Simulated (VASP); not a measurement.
# A VASP study of Rb2Re (PBE): structure first, properties next

Aim: relax Rb2Re, then compute properties on the relaxed cell. The steps: rough relaxation of the start cell, full relaxation (PBE), second relaxation, density, ELF and potential (PBE), bands along the symmetry lines (PBE), density of states (PBE) and optical spectrum (PBE). The cell is generated by rule, not measured, and may not be a known phase. Left out of this account: 2 further runs (bands with PBE + SOC: VASP's path bands are not those of the converged potential at this level; relaxation: a spoilt try).

Calculated with VASP 6.6.1; PBE; plane waves and PAW (Rb_sv, Re); invented cell.

Report form: the programs' logs are mostly left out.

**1. Set-up**

Before any relaxation, the start is as follows. The structure is tetragonal, space group P4mm (No. 99). Conventional cell: a = 4.992 Å, b = 4.992 Å, c = 4.129 Å, α = 90.00°, β = 90.00°, γ = 90.00°. Nearest to Rb lie 2 Re at 3.06 Å. Nearest to Re lie 4 Rb at 3.06 Å. Farther neighbours are not listed.

**2. Rough relaxation of the start cell**

The start is only an estimate, so a cheap relaxation brings it near a minimum before any careful run. PBE, the usual starting point, adds the gradient of the density.

The input, INCAR:

```
SYSTEM = Rb2Re
PREC = Normal
ENCUT = 400
EDIFF = 1E-05
NELM = 60
ISMEAR = -1
SIGMA = 0.05
LREAL = .FALSE.
ALGO = Fast
GGA = PE
NBANDS = 18
LORBIT = 11
LWAVE = .FALSE.
LCHARG = .FALSE.
IBRION = 2
NSW = 40
ISIF = 3
EDIFFG = -0.04
```

The input, POSCAR:

```
Rb2Re
1.0
    4.9921151800      0.0000000000      0.0000000000
    0.0000000000      4.9921151800      0.0000000000
    0.0000000000      0.0000000000      4.1286230400
Rb Re
2 1
Direct
    0.5000000000      0.0000000000      0.7757745200
    0.0000000000      0.5000000000      0.7757745200
    0.0000000000      0.0000000000      0.3462650700
```

The input, KPOINTS:

```
Automatic mesh
0
Gamma
3 3 4
0 0 0
```

PAW data sets: Rb_sv and Re (PBE family, release 64).

Started as:

```console
$ mpirun -np 1 vasp_std
```

Elapsed: 2.7 min, on 1 MPI rank of AMD EPYC 7R43, shared host; peak memory 0.11 GiB.

This run has no spin polarisation. Its electron count is odd, so without a moment it is a metal by construction. The k-mesh is coarse for a metal. This relaxation is a rough one on cheap settings, only to bring the start near its minimum. After so large a change of volume the plane waves of the start cell no longer fit, so the final stress carries a basis-set error. The data set Re keeps the semicore shell frozen, which is cheaper and a little less accurate. The run keeps the 8 symmetry operations of its start, so it cannot find a distortion of lower symmetry.

The steps of the relaxation:

```
step  energy less that of the first step (eV)  largest force (eV/Å)  pressure (GPa)  volume (Å³)
   1                                   0.0000                1.0383            4.15       102.89
   2                                  -0.4638                0.5515            1.50       116.54
   3                                  -0.7483                0.1585           -0.69       136.99
   4                                  -0.7688                0.0847           -1.19       147.42
   5                                  -1.0615                0.0083           -1.62       143.63
   6                                  -1.4239                0.4398            2.48       124.15
   7                                  -1.4217                0.1625           -1.82       137.82
   8                                  -1.4845                0.1192           -1.04       131.63
   9                                  -1.8977                0.0230           -0.34       128.05
  10                                  -1.9120                0.0240           -1.02       129.87
  11                                  -1.9134                0.0270           -0.86       129.37
  12                                  -1.9318                0.0311            0.73       120.37
  13                                  -1.9340                0.0299            0.06       122.72
  14                                  -1.9430                0.0320           -0.07       121.07
  15                                  -1.9431                0.0351           -0.06       121.21
```

| cell as run | before | after | change |
| --- | --- | --- | --- |
| a (Å) | 4.992 | 6.395 | +28.1 % |
| b (Å) | 4.992 | 6.395 | +28.1 % |
| c (Å) | 4.129 | 2.964 | -28.2 % |
| volume (Å³/atom) | 34.30 | 40.40 | +17.8 % |

The atoms that moved most (Å, as changes of fractional coordinates times the final cell):

```
atom     dx     dy      dz  length
 Re3  0.000  0.000  -0.164   0.164
 Rb1  0.000  0.000   0.082   0.082
 Rb2  0.000  0.000   0.082   0.082
```

Final coordinates:

```xyz
3
Lattice="6.3955 0.0000 0.0000 0.0000 6.3955 0.0000 0.0000 0.0000 2.9635" Properties=species:S:1:pos:R:3 pbc="T T T"
Rb    3.1977    0.0000    2.3808
Rb    0.0000    3.1977    2.3808
Re    0.0000    0.0000    0.8625
```

This step gave:

```yaml
electrons: 25
bands: 18
irreducible_k_points: 9
symmetry_operations: 8
free_energy_toten: -8.444 eV
energy_at_zero_smearing: -8.400 eV
fermi_energy: 1.403 eV
pressure: -0.05854 GPa
metallic: yes
scf_cycles_over_all_ionic_steps: 502
```

It ends with a largest force of 0.035 eV/Å and a pressure of -0.06 GPa.

(Continued.)

[Lines on the potential files, build, host, timing and source positions are cut from VASP's logs without a mark.]

[Logs are printed without paths, hosts, clocks, repeated set-up lines and the standing remarks that a program may print on its own settings, such as how far it seeks lower states.]

[Hosts, paths, dates, database ids (printed as entryN), source tags and the programs' standing remarks are cut or masked in the printed files.]
